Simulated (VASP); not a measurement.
**SiC: dielectric tensor with r2SCAN**

The system is SiC.

```xyz
2
Lattice="0.0000 2.1563 2.1563 2.1563 0.0000 2.1563 2.1563 2.1563 0.0000" Properties=species:S:1:pos:R:3 pbc="T T T"
Si    0.0000    0.0000    0.0000
C     1.0781    1.0781    1.0781
```

This cell differs from its parent crystal: strain -1.0%.

```yaml
Program: VASP 6.6.1
Task: dielectric tensor
Functional: r2SCAN
Potentials_or_basis: VASP PAW PBE potentials, release 64 (Si, C)
Cutoff: 520 eV
k_mesh: 8 × 8 × 8
Occupations: gaussian, width 0.01 eV
Spin: no spin polarisation
Dipole_correction: no
Further_INCAR_settings: ALGO = Normal; EDIFF = 1e-08
```

| Property | Result |
| --- | --- |
| Band gap on the k mesh | 1.70 eV (least direct gap 5.10 eV) |
| Electronic dielectric tensor (diagonal) | 6.41 |
| Born charges (mean of the diagonal) | Si +2.72; C -2.72 e |

Levels at points of the mesh, in eV from the valence-band top:
| k point | band 1 | band 2 | band 3 | band 4 | band 5 | band 6 | band 7 | band 8 |
| --- | --- | --- | --- | --- | --- | --- | --- | --- |
| (0.00, 0.00, 0.00) | -16.43 | 0.00 | 0.00 | 0.00 | 7.23 | 8.09 | 8.09 | 8.09 |
| (0.50, 0.00, 0.00) | -12.69 | -8.99 | -1.11 | -1.11 | 6.30 | 7.89 | 7.89 | 11.15 |
| (0.50, 0.50, 0.00) | -11.19 | -8.15 | -3.39 | -3.39 | 1.70 | 4.95 | 15.53 | 15.53 |

Electronic dielectric tensor:
```
6.41 0.00 0.00
0.00 6.41 0.00
0.00 0.00 6.41
```

Born effective charge tensors (e):
atom 1, Si
```
2.72 0.00 0.00
0.00 2.72 0.00
0.00 0.00 2.72
```
atom 2, C
```
-2.72  0.00  0.00
 0.00 -2.72  0.00
 0.00  0.00 -2.72
```

Dipole moments of the cell (e·Å, modulo the quantum; the electronic one includes what the last applied field induces): ionic 4.313, 4.313, 4.313; electronic 0.002, 0.002, 0.008

Run time: 34 min on 1 thread of AMD EPYC 7R43 64-Core Processor (Zen 3) (shared host), peak memory 0.2 GiB.

Caveat: the cell differs from its parent crystal (strain -1.0%). A k mesh can miss the band edges.

A closer look at the VASP input:

There is a warning in the output of the VASP run above:

```
One or more components of EFIELD_PEAD are too large for comfort. In
all probability, you are too near to the onset of Zener tunneling.
Possible SOLUTIONS:
) Choose a smaller electric field.
) Use a less dense grid of k-points.
```

The finite field is too strong for this gap and k mesh. Near the onset of Zener tunnelling the polarised state is no longer stable, and the response needn't be linear. A weaker field also needs a tight EDIFF, as the signal shrinks with it.

The run was repeated with this line in the INCAR, all else as before:

```
EFIELD_PEAD = 0.002 0.002 0.002
```

The warning no longer appears.

|  | first run | second run |
| --- | --- | --- |
| electronic dielectric constant, mean of the diagonal | 6.41 | 6.60 |
| largest Born charge in size, mean of the diagonal (e) | 2.72 | 2.80 |

With the change the largest Born charge rises by 0.08 e and the dielectric constant rises by 0.19 (3.0 %). The weaker field's signal is nearer the noise of the electronic convergence, so the difference is a guide to the uncertainty rather than a correction.

Both runs used VASP 6.6.1, the later one in a build with local bug fixes that don't change this comparison. The second took 5.8 min on one core of an Intel Xeon Platinum 8375C, on a shared host.

The run was launched with:

```sh
cat potpaw_PBE.64/Si/POTCAR potpaw_PBE.64/C/POTCAR > POTCAR
mpirun -np 1 vasp_std > vasp.out
```
